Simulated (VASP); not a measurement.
# TlCl (Fm-3m) in VASP: settings compared, part 3 of 3

VASP 6.6.1.

### 5 Band structure, PBEsol

The input, INCAR:

```
SYSTEM = TlCl
PREC = Accurate
ENCUT = 520
EDIFF = 1E-6
ISMEAR = -1
SIGMA = 0.05
LREAL = .False.
LASPH = .True.
NELM = 100
ALGO = Normal
ISIF = 2
LWAVE = .False.
LCHARG = .False.
GGA = PS
NBANDS = 17
```

The input, KPOINTS:

```
regular mesh
0
Gamma
  7 7 7
  0 0 0
```

The input, POSCAR:

```
TlCl
1.0
    0.0000000000      3.2195507644      3.2195507644
    3.2195507644      0.0000000000      3.2195507644
    3.2195507644      3.2195507644      0.0000000000
Tl Cl
1 1
Direct
    0.0000000000      0.0000000000      0.0000000000
    0.5000000000      0.5000000000      0.5000000000
```

The input, KPOINTS_OPT:

```
path GXWKGLUWLK,UX
20
line-mode
reciprocal
 0.0000000000  0.0000000000  0.0000000000  G
 0.5000000000  0.0000000000  0.5000000000  X

 0.5000000000  0.0000000000  0.5000000000  X
 0.5000000000  0.2500000000  0.7500000000  W

 0.5000000000  0.2500000000  0.7500000000  W
 0.3750000000  0.3750000000  0.7500000000  K

 0.3750000000  0.3750000000  0.7500000000  K
 0.0000000000  0.0000000000  0.0000000000  G

 0.0000000000  0.0000000000  0.0000000000  G
 0.5000000000  0.5000000000  0.5000000000  L

 0.5000000000  0.5000000000  0.5000000000  L
 0.6250000000  0.2500000000  0.6250000000  U

 0.6250000000  0.2500000000  0.6250000000  U
 0.5000000000  0.2500000000  0.7500000000  W

 0.5000000000  0.2500000000  0.7500000000  W
 0.5000000000  0.5000000000  0.5000000000  L

 0.5000000000  0.5000000000  0.5000000000  L
 0.3750000000  0.3750000000  0.7500000000  K

 0.6250000000  0.2500000000  0.6250000000  U
 0.5000000000  0.0000000000  0.5000000000  X
```

Potentials or basis: VASP PAW PBE potentials, release 64 (Tl_d, Cl).

Started as:

```bash
cat potpaw_PBE.64/Tl_d/POTCAR potpaw_PBE.64/Cl/POTCAR > POTCAR
mpirun -np 1 vasp_std > vasp.out
```

OUTCAR:

```text
SYSTEM = TlCl
   PREC = Accurate
   ENCUT = 520
   EDIFF = 1E-6
   ISMEAR = -1
   LREAL = .False.
   LASPH = .True.
   NELM = 100
   ISIF = 2
   GGA = PS

 ion  position               nearest neighbor table
   1  0.000  0.000  0.000-   2 3.22   2 3.22   2 3.22   2 3.22   2 3.22   2 3.22
   2  0.500  0.500  0.500-   1 3.22   1 3.22   1 3.22   1 3.22   1 3.22   1 3.22

  LATTYP: Found a face centered cubic cell.
 ALAT       =     6.4391015288

  Lattice vectors:

 A1 = (   0.0000000000,   3.2195507644,   3.2195507644)
 A2 = (   3.2195507644,   0.0000000000,   3.2195507644)
 A3 = (   3.2195507644,   3.2195507644,   0.0000000000)

Analysis of symmetry for initial positions (statically):
=====================================================================
 Subroutine PRICEL returns:
 Original cell was already a primitive cell.

 Routine SETGRP: Setting up the symmetry group for a
 face centered cubic supercell.

 Subroutine GETGRP returns: Found 48 space group operations
 (whereof 48 operations were pure point group operations)
 out of a pool of 48 trial point group operations.

The static configuration has the point symmetry O_h .

Analysis of symmetry for dynamics (positions and initial velocities):
=====================================================================
 Subroutine PRICEL returns:
 Original cell was already a primitive cell.

 Routine SETGRP: Setting up the symmetry group for a
 face centered cubic supercell.

 Subroutine GETGRP returns: Found 48 space group operations
 (whereof 48 operations were pure point group operations)
 out of a pool of 48 trial point group operations.

The dynamic configuration has the point symmetry O_h .

 Subroutine INISYM returns: Found 48 space group operations
 (whereof 48 operations are pure point group operations),
 and found     1 'primitive' translations

----------------------------------------------------------------------------------------

                                     Primitive cell

  volume of cell :      66.7446

  direct lattice vectors                    reciprocal lattice vectors
     0.000000000  3.219550764  3.219550764    -0.155301170  0.155301170  0.155301170
     3.219550764  0.000000000  3.219550764     0.155301170 -0.155301170  0.155301170
     3.219550764  3.219550764  0.000000000     0.155301170  0.155301170 -0.155301170

  length of vectors
     4.553132356  4.553132356  4.553132356     0.268989517  0.268989517  0.268989517

  position of ions in fractional coordinates (direct lattice)
     0.000000000  0.000000000  0.000000000
     0.500000000  0.500000000  0.500000000

  ion indices of the primitive-cell ions
   primitive index   ion index
                 1           1
                 2           2

----------------------------------------------------------------------------------------

 KPOINTS: regular mesh

Automatic generation of k-mesh.
 Grid dimensions read from file:
 generate k-points for:    7    7    7

 Generating k-lattice:

  Cartesian coordinates                     Fractional coordinates (reciprocal lattice)
    -0.022185881  0.022185881  0.022185881     0.142857143  0.000000000  0.000000000
     0.022185881 -0.022185881  0.022185881     0.000000000  0.142857143  0.000000000
     0.022185881  0.022185881 -0.022185881     0.000000000  0.000000000  0.142857143

  Length of vectors
     0.038427074  0.038427074  0.038427074

  Shift w.r.t. Gamma in fractional coordinates (k-lattice)
     0.000000000  0.000000000  0.000000000

 Subroutine IBZKPT returns following result:
 ===========================================

 Found     20 irreducible k-points:

 Following reciprocal coordinates:
            Coordinates               Weight
  0.000000  0.000000  0.000000      1.000000
  0.142857  0.000000  0.000000      8.000000
  0.285714  0.000000  0.000000      8.000000
  0.428571  0.000000  0.000000      8.000000
  0.142857  0.142857  0.000000      6.000000
  0.285714  0.142857  0.000000     24.000000
[... 12 lines left out ...]
 -0.428571  0.428571  0.142857     24.000000
 -0.285714  0.428571  0.142857     24.000000
   k-points           NKPTS =     20   k-points in BZ     NKDIM =     20   number of bands    NBANDS=     17
   number of dos      NEDOS =    301   number of ions     NIONS =      2
   total plane-waves  NPLWV =  46656
   dimension x,y,z NGX =    36 NGY =   36 NGZ =   36
   dimension x,y,z NGXF=    72 NGYF=   72 NGZF=   72
   ions per type =               1   1
   NGX,Y,Z   is equivalent  to a cutoff of  13.14, 13.14, 13.14 a.u.
   NGXF,Y,Z  is equivalent  to a cutoff of  26.29, 26.29, 26.29 a.u.
 SYSTEM =  TlCl
   PREC   = accura    normal or accurate (medium, high low for compatibility)
   ISTART =      0    job   : 0-new  1-cont  2-samecut
   ICHARG =      2    charge: 1-file 2-atom 10-const
   ISPIN  =      1    spin polarized calculation?
   LNONCOLLINEAR =      F non collinear calculations
   LSORBIT =      F    spin-orbit coupling
   LASPH  =      T    aspherical Exc in radial PAW
   ENCUT  =  520.0 eV  38.22 Ry    6.18 a.u.   8.47  8.47  8.47*2*pi/ulx,y,z
   NELM   =    100;   NELMIN=  2; NELMDL= -5     # of ELM steps
   EDIFF  = 0.1E-05   stopping-criterion for ELM
   LREAL  =      F    real-space projection
   EDIFFG = 0.1E-04   stopping-criterion for IOM
   NSW    =      0    number of steps for IOM
   IBRION =     -1    ionic relax: 0-MD 1-quasi-New 2-CG
   NFREE  =      0    steps in history (QN), initial steepest desc. (CG)
   ISIF   =      2    stress and relaxation
   ISYM   =      2    0-nonsym 1-usesym 2-fastsym
   POTIM  = 0.5000    time-step for ionic-motion
   TEBEG  =    0.0;   TEEND  =   0.0 temperature during run
   PSTRESS=    0.0 pullay stress
   NELECT =      20.0000    total number of electrons
   NUPDOWN=      -1.0000    fix difference up-down
   EMIN   =  10.00;   EMAX   =-10.00  energy-range for DOS
   EFERMI =   0.00;   METHOD = LEGACY
   ISMEAR =    -1;   SIGMA  =   0.05  broadening in eV -4-tet -1-fermi 0-gaus
   EFERMI_NEDOS =   21; number of points for ismear=-14 and -15
   IALGO  =     38    algorithm
   IMIX   =      4    mixing-type and parameters
     AMIX     =   0.40;   BMIX     =  1.00
     AMIX_MAG =   1.60;   BMIX_MAG =  1.00
  volume/ion in A,a.u.               =      33.37       225.21
  Fermi-wavevector in a.u.,A,eV,Ry     =   1.095501  2.070197 16.328665  1.200123
  Thomas-Fermi vector in A             =   2.231826
   LORBIT       =      0    0 simple, 1 ext, 2 COOP (PROOUT), +10 PAW based schemes
   GGA     = PS    functional components
   LHFCALC =     F    Hartree Fock is set to
   AEXX    =    0.0000 exact exchange contribution
   IVDW    =     0    specifies the selected vdW correction
   LEPSILON=     F    determine dielectric tensor
   LRPA    =     F    only Hartree local field effects (RPA)
 non-spin polarized calculation
  energy-cutoff  :      520.00
  volume of cell :       66.74
 maximum number of plane-waves:      1823
 NGX is ok and might be reduce to    36
   NGX = 17   NGY = 17   NGZ = 17

 number of electron      20.0000001 magnetization

 Free energy of the ion-electron system (eV)
  ---------------------------------------------------
  ext. energy  EPLUGINS =         0.00000000
  ---------------------------------------------------
  free energy    TOTEN  =        -6.46133244 eV

  energy without entropy =       -6.46133244  energy(sigma->0) =       -6.46133244

 E-fermi :   2.3981     XC(G=0):  -8.4015

 val. band max:        1.3646974756   @ k =   0.4286   0.0000   0.0000
 cond. band min:       3.9559993323   @ k =   0.4286   0.0000   0.0000
 fundamental gap:      2.5913018567
 Fermi energy:         2.3981279310

 k-point     1 :       0.0000    0.0000    0.0000
  band No.  band energies     occupation
      1     -12.3163      2.00000
      2      -8.2521      2.00000
      3      -8.2521      2.00000
      4      -8.2521      2.00000
      5      -8.2323      2.00000
      6      -8.2323      2.00000
[... 9 lines left out ...]
     16      10.3234      0.00000
     17      11.0841      0.00000
[... 361 lines left out ...]
 k-point    20 :      -0.2857    0.4286    0.1429
  band No.  band energies     occupation
      1     -12.1517      2.00000
      2      -8.2497      2.00000
      3      -8.2391      2.00000
      4      -8.2290      2.00000
      5      -8.1978      2.00000
      6      -8.1487      2.00000
[... 9 lines left out ...]
     16      14.0553      0.00000
     17      14.5091      0.00000

------------------------ aborting loop because EDIFF is reached ----------------------------------------

  FORCE on cell =-STRESS in cart. coord.  units (eV):
  Direction    XX          YY          ZZ          XY          YZ          ZX
  --------------------------------------------------------------------------------------
  -------------------------------------------------------------------------------------
  Total       -0.4499333     -0.4499333     -0.4499333      0.0000000      0.0000000     -0.0000000
  in kB      -10.8004749    -10.8004749    -10.8004749      0.0000000      0.0000000     -0.0000000
  external PRESSURE =     -10.8004749 kB  Pullay stress =       0.0000000 kB

 VOLUME and BASIS-vectors are now :
 -----------------------------------------------------------------------------
  energy-cutoff  :      520.00
  volume of cell :       66.74
      direct lattice vectors                 reciprocal lattice vectors
     0.000000000  3.219550764  3.219550764    -0.155301170  0.155301170  0.155301170
     3.219550764  0.000000000  3.219550764     0.155301170 -0.155301170  0.155301170
     3.219550764  3.219550764  0.000000000     0.155301170  0.155301170 -0.155301170

 POSITION                                       TOTAL-FORCE (eV/Angst)
 -----------------------------------------------------------------------------------
      0.00000      0.00000      0.00000         0.000000     -0.000000      0.000000
      3.21955      3.21955      3.21955        -0.000000      0.000000     -0.000000
 -----------------------------------------------------------------------------------
    total drift:                                0.000000      0.000000      0.000000

  FREE ENERGIE OF THE ION-ELECTRON SYSTEM (eV)
  ---------------------------------------------------
  free  energy   TOTEN  =        -6.4613324424 eV

  energy  without entropy=       -6.4613324423  energy(sigma->0) =       -6.46133244
```

Wall time 53 s (1 thread of Intel Xeon 6975P-C (Granite Rapids), shared host); peak memory 0.2 GiB.

What came out:

```yaml
Free_energy: -6.4613 eV
Pressure: -1.1 GPa
Band_gap_along_the_path: 2.29 eV, direct
```

Levels at the corners of the path, in eV from the valence-band top:
```
point  band 7  band 8  band 9  band 10  band 11  band 12  band 13  band 14
    Γ   -4.07   -1.83   -1.83    -1.83     6.85     6.85     6.85     8.84
    X   -3.58   -3.08   -2.30    -2.30     4.92     6.16     6.16     6.36
    X   -3.58   -3.08   -2.30    -2.30     4.92     6.16     6.16     6.36
    W   -4.19   -2.69   -2.69    -0.93     4.32     4.96     4.96     9.71
    W   -4.19   -2.69   -2.69    -0.93     4.32     4.96     4.96     9.71
    K   -4.27   -2.86   -2.06    -1.35     4.28     4.89     5.51     8.10
    K   -4.27   -2.86   -2.06    -1.35     4.28     4.89     5.51     8.10
    Γ   -4.07   -1.83   -1.83    -1.83     6.85     6.85     6.85     8.84
    Γ   -4.07   -1.83   -1.83    -1.83     6.85     6.85     6.85     8.84
    L   -5.06   -1.66   -1.66     0.00     2.29     4.69     4.69     9.24
    L   -5.06   -1.66   -1.66     0.00     2.29     4.69     4.69     9.24
    U   -4.27   -2.86   -2.06    -1.35     4.28     4.89     5.51     8.10
    U   -4.27   -2.86   -2.06    -1.35     4.28     4.89     5.51     8.10
    W   -4.19   -2.69   -2.69    -0.93     4.32     4.96     4.96     9.71
    W   -4.19   -2.69   -2.69    -0.93     4.32     4.96     4.96     9.71
    L   -5.06   -1.66   -1.66     0.00     2.29     4.69     4.69     9.24
    L   -5.06   -1.66   -1.66     0.00     2.29     4.69     4.69     9.24
    K   -4.27   -2.86   -2.06    -1.35     4.28     4.89     5.51     8.10
    U   -4.27   -2.86   -2.06    -1.35     4.28     4.89     5.51     8.10
    X   -3.58   -3.08   -2.30    -2.30     4.92     6.16     6.16     6.36
```

Caveat: the PAW data sets were made with another functional, which shifts forces and pressure a little; spin-orbit coupling is left out, which moves the levels of the heavy elements.

### 6 The runs side by side

```csv
task,level,potentials or basis,k mesh,cutoff (eV),smearing,cutoff of the response function,frequency points,empty bands,GW scheme,GW iterations,pressure (GPa)
evGW0 quasiparticle levels,LDA,"VASP PAW LDA potentials, release 64 (Tl_d_GW, Cl_GW)",5 × 5 × 5,500,gaussian 0.01 eV,100,48,151,evGW0,4,-
band structure,LDA,"VASP PAW LDA potentials, release 64 (Tl_d, Cl)",7 × 7 × 7,520,fermi-dirac 0.05 eV,-,-,-,-,-,-2.6
band structure,PBE,"VASP PAW PBE potentials, release 64 (Tl_d, Cl)",7 × 7 × 7,520,fermi-dirac 0.05 eV,-,-,-,-,-,0.8
band structure,PBEsol,"VASP PAW PBE potentials, release 64 (Tl_d, Cl)",7 × 7 × 7,520,fermi-dirac 0.05 eV,-,-,-,-,-,-1.1
```

Alike in all rows: no spin polarisation; cell as given.

Caveats: spin-orbit coupling is left out, which as a rule narrows the gap of such compounds by several tenths of an eV (some runs); spin-orbit coupling is left out, which moves the levels of the heavy elements (some runs); screening cutoff and mesh are small and nothing is extrapolated, so the quasiparticle values aren't converged (some runs); an odd mesh through Γ misses points on the zone boundary, where band edges often lie (some runs); the mesh misses the band edges, which the band path finds closer together (some runs); the PAW data sets were made with another functional, which shifts forces and pressure a little (some runs).

Absolute energies hang on the potentials; compare differences alone.
